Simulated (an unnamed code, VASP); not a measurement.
## GaSb: VASP beside the unnamed code

One calculation is typed for both programs; each brings its own data sets. How far apart do they land? The cell is taken from a series of runs on this material, whose earlier steps may have relaxed, scaled, displaced or heated it; both programs get it as it stands.

Program: the unnamed code. Level of theory: plane waves, with VASP 6.6.1 beside it; LDA. Results are calculated unless marked as measured.

## 1. Set-up

The cell holds 2 atoms: 1 Ga and 1 Sb. Its edges and angles: a = 4.269 Å, b = 4.237 Å, c = 25.200 Å, α = 90.0°, β = 90.0°, γ = 120.2°. Vacuum lies along c.

## 2. VASP: zone-centre phonons, LDA, pair 1

Second derivatives magnify differences that forces hide, and they need a tight electronic threshold.

Lines of VASP's logs that name or quote its potential files are left out.

Contents of INCAR:

```
SYSTEM = GaSb
PREC = Accurate
ENCUT = 500
EDIFF = 1E-08
NELM = 120
ISMEAR = 0
SIGMA = 0.01
LREAL = .FALSE.
ALGO = Normal
GGA = CA
NBANDS = 15
LORBIT = 11
LWAVE = .FALSE.
LCHARG = .FALSE.
ISIF = 2
LDIPOL = .TRUE.
IDIPOL = 3
DIPOL = 0.5 0.5 0.397
LVHAR = .TRUE.
IBRION = 8
LASPH = .TRUE.
GGA_COMPAT = .FALSE.
EFERMI = MIDGAP
NELMDL = -8
KPAR = 2
```

Contents of POSCAR:

```
GaSb
1.0
    4.2686047967      0.0000000000      0.0000000000
   -2.1343023983      3.6597529907      0.0000000000
    0.0000000000      0.0000000000     25.2000000000
Ga Sb
1 1
Direct
    0.3327346454      0.6654692908      0.4100200407
    0.6672653546      0.3345307092      0.3836307530
```

Contents of KPOINTS:

```
Automatic mesh
0
Gamma
9 9 1
0 0 0
```

The projector-augmented-wave data sets are Ga_d and Sb (LDA family, release 64).

On the command line:

```bash
> mpirun -np 2 vasp_std
```

Numbers of over 12 decimals in the logs are rounded to 6 here.

Output:

```text
[banner, memory and clock lines left out]
running    2 mpi-ranks, on    1 nodes
 distrk:  each k-point on    1 cores,    2 groups
 distr:  one band on    1 cores,    1 groups

 POSCAR found type information on POSCAR GaSb
 POSCAR found :  2 types and       2 ions
 LDA part: xc-table for (Slater(with rela. corr.)+CA(PZ))
 , standard interpolation
 POSCAR, INCAR and KPOINTS ok, starting setup
 FFT: planning ... GRIDC
 FFT: planning ... GRID_SOFT
 FFT: planning ... GRID
 WAVECAR not read
 entering main loop
       N       E                     dE             d eps       ncg     rms          rms(c)
DAV:   1     0.717697910202E+02    0.71770E+02   -0.67464E+03   942   0.807E+02
DAV:   2    -0.181480159957E+01   -0.73585E+02   -0.70771E+02   933   0.165E+02
DAV:   3    -0.762767802606E+01   -0.58129E+01   -0.57904E+01   953   0.499E+01
DAV:   4    -0.783334665560E+01   -0.20567E+00   -0.20553E+00  1066   0.109E+01
DAV:   5    -0.784062030011E+01   -0.72736E-02   -0.72734E-02  1165   0.174E+00
DAV:   6    -0.784071649865E+01   -0.96199E-04   -0.96198E-04  1023   0.214E-01
DAV:   7    -0.784072163950E+01   -0.51408E-05   -0.51408E-05  1157   0.474E-02
DAV:   8    -0.784072171417E+01   -0.74674E-07   -0.74646E-07  1142   0.547E-03    0.327E+00
DAV:   9    -0.767972627085E+01    0.16100E+00   -0.21345E-01   974   0.534E+00    0.184E+00
DAV:  10    -0.762362270318E+01    0.56104E-01   -0.13815E-01  1016   0.253E+00    0.439E-01
DAV:  11    -0.762080438444E+01    0.28183E-02   -0.17376E-02  1023   0.132E+00    0.173E-01
DAV:  12    -0.762044482513E+01    0.35956E-03   -0.19494E-03  1037   0.326E-01    0.610E-02
DAV:  13    -0.762063011928E+01   -0.18529E-03   -0.16375E-04  1135   0.122E-01    0.297E-02
DAV:  14    -0.762086356035E+01   -0.23344E-03   -0.62144E-04  1016   0.935E-02    0.383E-02
[...]
DAV:  21    -0.762209123703E+01   -0.19676E-04   -0.84368E-07   932   0.203E-03    0.364E-04
DAV:  22    -0.762209901873E+01   -0.77817E-05   -0.32674E-07   930   0.152E-03    0.248E-04
DAV:  23    -0.762210040612E+01   -0.13874E-05   -0.24954E-08   847   0.752E-04    0.173E-04
DAV:  24    -0.762210080675E+01   -0.40063E-06   -0.75173E-09   796   0.303E-04    0.359E-05
DAV:  25    -0.762210087647E+01   -0.69722E-07    0.12704E-11   865   0.127E-04    0.392E-05
DAV:  26    -0.762210092103E+01   -0.44560E-07   -0.33150E-11   641   0.883E-05    0.157E-05
DAV:  27    -0.762210093469E+01   -0.13667E-07    0.28741E-10   711   0.639E-05    0.704E-06
DAV:  28    -0.762210093603E+01   -0.13379E-08    0.52075E-10   809   0.381E-05
   1 F= -.76221009E+01 E0= -.76221009E+01  d E =0.000000E+00
 Linear response reoptimize wavefunctions to high precision
DAV:   1    -0.762210093958E+01   -0.35507E-08    0.52052E-10   753   0.215E-05
DAV:   2    -0.762210093959E+01   -0.72760E-11    0.55134E-10   774   0.116E-05
 Linear response DOF=           6
 Linear response progress:
  Degree of freedom:   1/  6
       N       E                     dE             d eps       ncg     rms          rms(c)
RMM:   1    -0.169319156446E+00   -0.16932E+00    0.88833E-03  1491   0.835E+00
RMM:   2    -0.167340780458E+00    0.19784E-02   -0.36247E-02  2227   0.143E+00    0.459E-02
RMM:   3    -0.167349764699E+00   -0.89842E-05   -0.29060E-03  2370   0.376E-01    0.315E-02
RMM:   4    -0.167275315102E+00    0.74450E-04   -0.54984E-04  2453   0.141E-01    0.151E-02
RMM:   5    -0.167237213475E+00    0.38102E-04   -0.77419E-05  2525   0.544E-02    0.433E-03
RMM:   6    -0.167241364445E+00   -0.41510E-05   -0.94779E-06  2545   0.220E-02    0.205E-03
RMM:   7    -0.167245807919E+00   -0.44435E-05   -0.31773E-06  2600   0.105E-02    0.308E-04
RMM:   8    -0.167244042934E+00    0.17650E-05   -0.24164E-06  2595   0.526E-03    0.221E-04
RMM:   9    -0.167243689883E+00    0.35305E-06    0.32744E-09  2585   0.272E-03    0.929E-05
RMM:  10    -0.167244060982E+00   -0.37110E-06   -0.98658E-08  2579   0.144E-03    0.923E-05
RMM:  11    -0.167244482641E+00   -0.42166E-06   -0.27923E-08  2598   0.797E-04    0.217E-05
RMM:  12    -0.167244510031E+00   -0.27389E-07   -0.88050E-08  2536   0.435E-04    0.228E-05
RMM:  13    -0.167244598041E+00   -0.88010E-07   -0.55773E-09  2500   0.256E-04    0.103E-05
RMM:  14    -0.167244650713E+00   -0.52673E-07   -0.79325E-09  2512   0.157E-04    0.901E-06
RMM:  15    -0.167244705703E+00   -0.54990E-07   -0.78780E-10  2443   0.102E-04    0.148E-06
RMM:  16    -0.167244705109E+00    0.59388E-09   -0.61271E-10  2409   0.702E-05    0.627E-07
 first order change of Fermi-energy   0.11562E-03
 force on displaced ion       1 direction 1 : -10.218   0.005  -0.000
 Linear response progress:
  Degree of freedom:   2/  6
       N       E                     dE             d eps       ncg     rms          rms(c)
RMM:   1    -0.169305655570E+00   -0.16931E+00    0.10087E-02   912   0.837E+00
RMM:   2    -0.167470146703E+00    0.18355E-02   -0.37840E-02  1371   0.143E+00    0.458E-02
RMM:   3    -0.167283694014E+00    0.18645E-03   -0.28833E-03  1492   0.370E-01    0.316E-02
RMM:   4    -0.167194442377E+00    0.89252E-04   -0.46009E-04  1515   0.140E-01    0.157E-02
RMM:   5    -0.167161292313E+00    0.33150E-04   -0.55270E-05  1527   0.513E-02    0.445E-03
RMM:   6    -0.167165390148E+00   -0.40978E-05   -0.88026E-06  1538   0.214E-02    0.227E-03
[...]
RMM:   8    -0.168504634042E+00   -0.25706E-04   -0.11586E-05  1498   0.129E-02    0.251E-03
RMM:   9    -0.168551806795E+00   -0.47173E-04   -0.15484E-05  1505   0.102E-02    0.137E-03
RMM:  10    -0.168552575076E+00   -0.76828E-06   -0.49283E-06  1442   0.478E-03    0.717E-04
RMM:  11    -0.168550599538E+00    0.19755E-05   -0.26024E-06  1443   0.343E-03    0.449E-04
RMM:  12    -0.168548970616E+00    0.16289E-05   -0.66962E-07  1458   0.173E-03    0.237E-04
RMM:  13    -0.168543722719E+00    0.52479E-05   -0.23113E-07  1461   0.103E-03    0.163E-04
RMM:  14    -0.168542206118E+00    0.15166E-05   -0.92861E-08  1514   0.672E-04    0.112E-04
RMM:  15    -0.168541442350E+00    0.76377E-06   -0.50955E-09  1512   0.253E-04    0.296E-05
RMM:  16    -0.168541227045E+00    0.21530E-06   -0.66738E-09  1480   0.193E-04    0.407E-05
RMM:  17    -0.168541740573E+00   -0.51353E-06   -0.13089E-09  1498   0.911E-05    0.118E-05
RMM:  18    -0.168542211094E+00   -0.47052E-06   -0.14072E-09  1499   0.814E-05    0.149E-05
RMM:  19    -0.168542395844E+00   -0.18475E-06   -0.86136E-10  1494   0.595E-05    0.390E-06
RMM:  20    -0.168542585526E+00   -0.18968E-06   -0.88202E-10  1482   0.446E-05    0.240E-06
RMM:  21    -0.168542639596E+00   -0.54070E-07   -0.42496E-10  1434   0.371E-05    0.228E-06
RMM:  22    -0.168542672087E+00   -0.32491E-07   -0.47115E-10  1474   0.350E-05    0.713E-07
RMM:  23    -0.168542675058E+00   -0.29705E-08   -0.40376E-10  1485   0.329E-05    0.533E-07
 first order change of Fermi-energy   0.20448E+01
 force on displaced ion       1 direction 3 :   0.000   0.025   1.229
 Linear response progress:
  Degree of freedom:   4/  6
       N       E                     dE             d eps       ncg     rms          rms(c)
RMM:   1    -0.300099402589E-01   -0.30010E-01   -0.13729E-03  2428   0.148E+00
RMM:   2    -0.262552690984E-01    0.37547E-02   -0.49053E-03  2227   0.446E-01    0.752E-02
RMM:   3    -0.263219863739E-01   -0.66717E-04   -0.37162E-04  2449   0.136E-01    0.371E-02
RMM:   4    -0.263613180670E-01   -0.39332E-04   -0.46032E-05  2471   0.489E-02    0.960E-03
RMM:   5    -0.263859087667E-01   -0.24591E-04   -0.81895E-06  2643   0.200E-02    0.302E-03
RMM:   6    -0.263791825332E-01    0.67262E-05   -0.13708E-06  2517   0.705E-03    0.107E-03
RMM:   7    -0.263792770436E-01   -0.94510E-07   -0.33289E-07  2651   0.273E-03    0.355E-04
RMM:   8    -0.263795346655E-01   -0.25762E-06   -0.69873E-08  2545   0.115E-03    0.744E-05
RMM:   9    -0.263796270356E-01   -0.92370E-07   -0.11480E-08  2696   0.460E-04    0.318E-05
RMM:  10    -0.263795954529E-01    0.31583E-07    0.12319E-09  2570   0.196E-04    0.958E-06
RMM:  11    -0.263796049061E-01   -0.94532E-08    0.10263E-10  2699   0.818E-05    0.602E-06
 first order change of Fermi-energy  -0.41431E-03
 force on displaced ion       2 direction 1 : -10.190   0.007  -0.001
 Linear response progress:
  Degree of freedom:   5/  6
       N       E                     dE             d eps       ncg     rms          rms(c)
RMM:   1    -0.300112541679E-01   -0.30011E-01   -0.28358E-03  1477   0.148E+00
RMM:   2    -0.261776119948E-01    0.38336E-02   -0.52486E-03  1356   0.453E-01    0.754E-02
RMM:   3    -0.262459389948E-01   -0.68327E-04   -0.39643E-04  1483   0.139E-01    0.369E-02
RMM:   4    -0.262846069521E-01   -0.38668E-04   -0.69262E-05  1513   0.494E-02    0.986E-03
RMM:   5    -0.263081656692E-01   -0.23559E-04   -0.13141E-05  1610   0.203E-02    0.309E-03
RMM:   6    -0.263013467158E-01    0.68190E-05   -0.16808E-06  1537   0.715E-03    0.108E-03
RMM:   7    -0.263013933029E-01   -0.46587E-07   -0.31090E-07  1636   0.279E-03    0.358E-04
RMM:   8    -0.263016523090E-01   -0.25901E-06   -0.35178E-08  1516   0.119E-03    0.839E-05
RMM:   9    -0.263017985904E-01   -0.14628E-06   -0.32005E-08  1659   0.518E-04    0.264E-05
RMM:  10    -0.263017480637E-01    0.50527E-07   -0.12522E-08  1546   0.214E-04    0.101E-05
RMM:  11    -0.263017758103E-01   -0.27747E-07   -0.60479E-09  1626   0.993E-05    0.906E-06
RMM:  12    -0.263017711211E-01    0.46892E-08   -0.37441E-09  1561   0.473E-05    0.207E-06
 first order change of Fermi-energy   0.14278E+01
 force on displaced ion       2 direction 2 :  -0.000 -10.247   0.033
 Linear response progress:
  Degree of freedom:   6/  6
       N       E                     dE             d eps       ncg     rms          rms(c)
RMM:   1    -0.401227643338E-01   -0.40123E-01   -0.36525E-03  1460   0.118E+00
RMM:   2    -0.401096876717E-01    0.13077E-04   -0.20312E-03  1498   0.280E-01    0.724E-02
RMM:   3    -0.394699938799E-01    0.63969E-03   -0.81733E-04  1387   0.149E-01    0.268E-02
RMM:   4    -0.394349286593E-01    0.35065E-04   -0.12469E-04  1537   0.680E-02    0.188E-02
RMM:   5    -0.394730088703E-01   -0.38080E-04   -0.29627E-05  1534   0.299E-02    0.446E-03
RMM:   6    -0.395124570784E-01   -0.39448E-04   -0.29845E-06  1498   0.134E-02    0.320E-03
RMM:   7    -0.395979421723E-01   -0.85485E-04   -0.51003E-06  1504   0.873E-03    0.121E-03
RMM:   8    -0.396116375807E-01   -0.13695E-04   -0.95372E-07  1629   0.314E-03    0.929E-04
RMM:   9    -0.396313832857E-01   -0.19746E-04   -0.19061E-06  1411   0.293E-03    0.519E-04
RMM:  10    -0.396310986051E-01    0.28468E-06   -0.65826E-07  1443   0.188E-03    0.281E-04
RMM:  11    -0.396279467022E-01    0.31519E-05   -0.62920E-07  1559   0.148E-03    0.149E-04
RMM:  12    -0.396256361341E-01    0.23106E-05   -0.98433E-08  1515   0.112E-03    0.948E-05
RMM:  13    -0.396234516048E-01    0.21845E-05   -0.50966E-08  1483   0.766E-04    0.471E-05
RMM:  14    -0.396227353232E-01    0.71628E-06   -0.69376E-09  1505   0.201E-04    0.274E-05
RMM:  15    -0.396221068964E-01    0.62843E-06   -0.60742E-09  1442   0.167E-04    0.112E-05
RMM:  16    -0.396222640989E-01   -0.15720E-06   -0.94768E-10  1507   0.611E-05    0.843E-06
RMM:  17    -0.396225523307E-01   -0.28823E-06   -0.69041E-10  1418   0.746E-05    0.733E-06
RMM:  18    -0.396227491132E-01   -0.19678E-06   -0.87702E-11  1575   0.257E-05    0.629E-06
RMM:  19    -0.396231231488E-01   -0.37404E-06   -0.20283E-10  1443   0.286E-05    0.178E-06
RMM:  20    -0.396231760609E-01   -0.52912E-07   -0.66624E-11  1557   0.143E-05    0.106E-06
RMM:  21    -0.396232370547E-01   -0.60994E-07   -0.42945E-11  1435   0.133E-05    0.549E-07
RMM:  22    -0.396232407958E-01   -0.37412E-08    0.58405E-11  1425   0.963E-06    0.320E-07
 first order change of Fermi-energy  -0.23208E+01
 force on displaced ion       2 direction 3 :   0.000   0.039  -4.146
 Linear response finished
```

Parts of OUTCAR (step 2):

```text
ion  position               nearest neighbor table
   1  0.333  0.665  0.410-   2 2.54   2 2.54   2 2.54
   2  0.667  0.335  0.384-   1 2.54   1 2.54   1 2.54

  LATTYP: Found a base centered orthorhombic cell.
 ALAT       =     4.2686047967
 B/A-ratio  =     1.7147302995
 C/A-ratio  =     5.9035683087

 Subroutine GETGRP returns: Found  2 space group operations
 (whereof  2 operations were pure point group operations)

The static configuration has the point symmetry C_1h.

 Found     25 irreducible k-points:

   k-points           NKPTS =     25   k-points in BZ     NKDIM =     25   number of bands    NBANDS=     15

   dimension x,y,z NGX =    32 NGY =   32 NGZ =  192
   dimension x,y,z NGXF=    64 NGYF=   64 NGZF=  384

   ENCUT  =  500.0 eV  36.75 Ry    6.06 a.u.   7.78  7.72 45.95*2*pi/ulx,y,z

   NELECT =      18.0000    total number of electrons

 k-points in reciprocal lattice and weights: Automatic mesh
   0.00000000  0.00000000  0.00000000       0.012
   0.11111111 -0.00000000  0.00000000       0.049
   0.22222222  0.00000000  0.00000000       0.049
   0.33333333 -0.00000000  0.00000000       0.049
   0.44444444  0.00000000  0.00000000       0.049
   0.00000000  0.11111111  0.00000000       0.025
   0.11111111  0.11111111  0.00000000       0.049
   0.22222222  0.11111111  0.00000000       0.049
   0.33333333  0.11111111  0.00000000       0.049
[...]
0.00000000  0.44444444  0.00000000       0.025
   0.11111111  0.44444444  0.00000000       0.025

 dipolmoment           0.000000      0.000000     -0.040440 electrons x Angstroem

 average (electrostatic) potential at core
       1 -74.9165       2 -96.4205

  Total        0.2525634      0.5235526      0.0080373      0.0000000     -0.0003763     -0.0000000
  in kB        1.0278806      2.1307508      0.0327100      0.0000000     -0.0015316     -0.0000000
  external PRESSURE =       1.0637805 kB  Pullay stress =       0.0000000 kB

  energy-cutoff  :      500.00
  volume of cell :      393.68
      direct lattice vectors                 reciprocal lattice vectors
     4.268604797  0.000000000  0.000000000     0.234268584  0.136621242  0.000000000
    -2.134302398  3.659752991  0.000000000     0.000000000  0.273242485  0.000000000
     0.000000000  0.000000000 25.200000000     0.000000000  0.000000000  0.039682540

 POSITION                                       TOTAL-FORCE (eV/Angst)
 -----------------------------------------------------------------------------------
      0.00000      2.43545     10.33251         0.000000      0.000041      0.016356
      2.13430      1.22430      9.66749        -0.000000     -0.000041     -0.016356
 -----------------------------------------------------------------------------------
    total drift:                                0.000000     -0.000109      0.000153

 Eigenvectors and eigenvalues of the dynamical matrix
 ----------------------------------------------------

   1 f  =    7.519396 THz    47.245761 2PiTHz  250.820068 cm-1    31.097711 meV
             X         Y         Z           dx          dy          dz
      0.000000  2.435453 10.332505     0.000000    0.797625   -0.002182
      2.134302  1.224300  9.667495    -0.000000   -0.603144    0.002568

   2 f  =    7.501394 THz    47.132651 2PiTHz  250.219581 cm-1    31.023260 meV
             X         Y         Z           dx          dy          dz
      0.000000  2.435453 10.332505     0.797811   -0.000000    0.000000
      2.134302  1.224300  9.667495    -0.602908    0.000000   -0.000000

   3 f  =    3.067889 THz    19.276114 2PiTHz  102.333756 cm-1    12.687763 meV
             X         Y         Z           dx          dy          dz
      0.000000  2.435453 10.332505     0.000000   -0.002687   -0.271330
      2.134302  1.224300  9.667495    -0.000000    0.001526    0.962481

   4 f/i=    0.002765 THz     0.017373 2PiTHz    0.092232 cm-1     0.011435 meV
             X         Y         Z           dx          dy          dz
      0.000000  2.435453 10.332505    -0.000000    0.603147    0.000402
      2.134302  1.224300  9.667495    -0.000000    0.797630    0.000533

   5 f/i=    0.005007 THz     0.031460 2PiTHz    0.167014 cm-1     0.020707 meV
             X         Y         Z           dx          dy          dz
      0.000000  2.435453 10.332505     0.602908    0.000000    0.000000
      2.134302  1.224300  9.667495     0.797811    0.000000    0.000000

   6 f/i=    2.323571 THz    14.599428 2PiTHz   77.505990 cm-1     9.609514 meV
             X         Y         Z           dx          dy          dz
      0.000000  2.435453 10.332505    -0.000000    0.000799    0.962484
      2.134302  1.224300  9.667495    -0.000000   -0.001270    0.271335

 ELASTIC MODULI CONTR FROM IONIC RELAXATION (kBar)
 Direction    XX          YY          ZZ          XY          YZ          ZX
 --------------------------------------------------------------------------------
 XX         -28.6376     29.1259     -2.3184     -0.0000    -18.3446     -0.0000
 YY          29.1259    -32.4834     -2.4628     -0.0000     19.5297      0.0000
 ZZ          -2.3184     -2.4628     -8.3105     -0.0000     -0.0153     -0.0000
 XY          -0.0000     -0.0000     -0.0000    -25.0000      0.0000    -22.2311
 YZ         -18.3446     19.5297     -0.0153      0.0000    -12.0171     -0.0000
 ZX          -0.0000      0.0000     -0.0000    -22.2311     -0.0000    -19.7689
 --------------------------------------------------------------------------------

 vacuum level on the upper side and lower side of the slab         1.106         1.574
```

The gap is read on the k-mesh alone, so it is an upper bound where the band edges lie off the mesh. Energies printed during the response cycles are not total energies of the cell.

## A fault in the set-up: the dipole correction in a response run

The input of VASP's phonon run in step 2 combines linear response (IBRION = 8) with the dipole correction (LDIPOL). VASP doesn't warn of that, but in this version the combination can spoil the modes that move atoms along the normal. The modes show it: a free slab can be moved in any direction at no cost, so three of them must be zero, yet only two lie within 10 cm⁻¹ of zero.

The rerun leaves the dipole correction out. Changes to INCAR:

```diff
-LDIPOL = .TRUE.
-IDIPOL = 3
-DIPOL = 0.5 0.5 0.397
-LVHAR = .TRUE.
-KPAR = 2
+KPAR = 4
```

KPAR shares the k points among the ranks. The runs side by side:

| run | LDIPOL |
| --- | --- |
| first run | on |
| rerun | off |
| finite displacements | on |

The modes in cm⁻¹, with imaginary ones negative and each column sorted, so that a row need not be the same vibration throughout:

| no. | first run | rerun | finite displacements |
| --- | --- | --- | --- |
| 1 | -77.5 | -0.7 | -0.4 |
| 2 | -0.2 | -0.2 | 0.0 |
| 3 | -0.1 | -0.1 | 0.0 |
| 4 | 102.3 | 128.0 | 127.7 |
| 5 | 250.2 | 250.2 | 250.1 |
| 6 | 250.8 | 250.8 | 250.7 |

Finite displacements (IBRION = 6) are an independent check, and do work with the dipole correction. Row by row, the rerun and that check differ by at most 0.4 cm⁻¹. Differences are taken before rounding. The first run was on 2 MPI ranks of Intel Xeon Platinum 8488C (Sapphire Rapids), shared host. The new runs used another build of VASP 6.6.1, on 4 MPI ranks of AMD EPYC (Zen 4) in a virtual machine, shared host.

Row by row, the first run and the rerun differ most at no. 1 (-77.5 against -0.7 cm⁻¹) and no. 4 (102.3 against 128.0 cm⁻¹). These values supersede the first ones. Other numbers and conclusions above still rest on the first settings, and may be off too.

(Continued in part 2 of 3.)

[Lines on the potential files, build, host, timing and source positions are cut from VASP's logs without a mark.]

[Logs are printed without paths, hosts, clocks, repeated set-up lines and the standing remarks that a program may print on its own settings, such as how far it seeks lower states.]

[Hosts, paths, dates, database ids (printed as entryN), source tags and the programs' standing remarks are cut or masked in the printed files.]

[VASP runs that did not converge can be left out without a line of their own.]
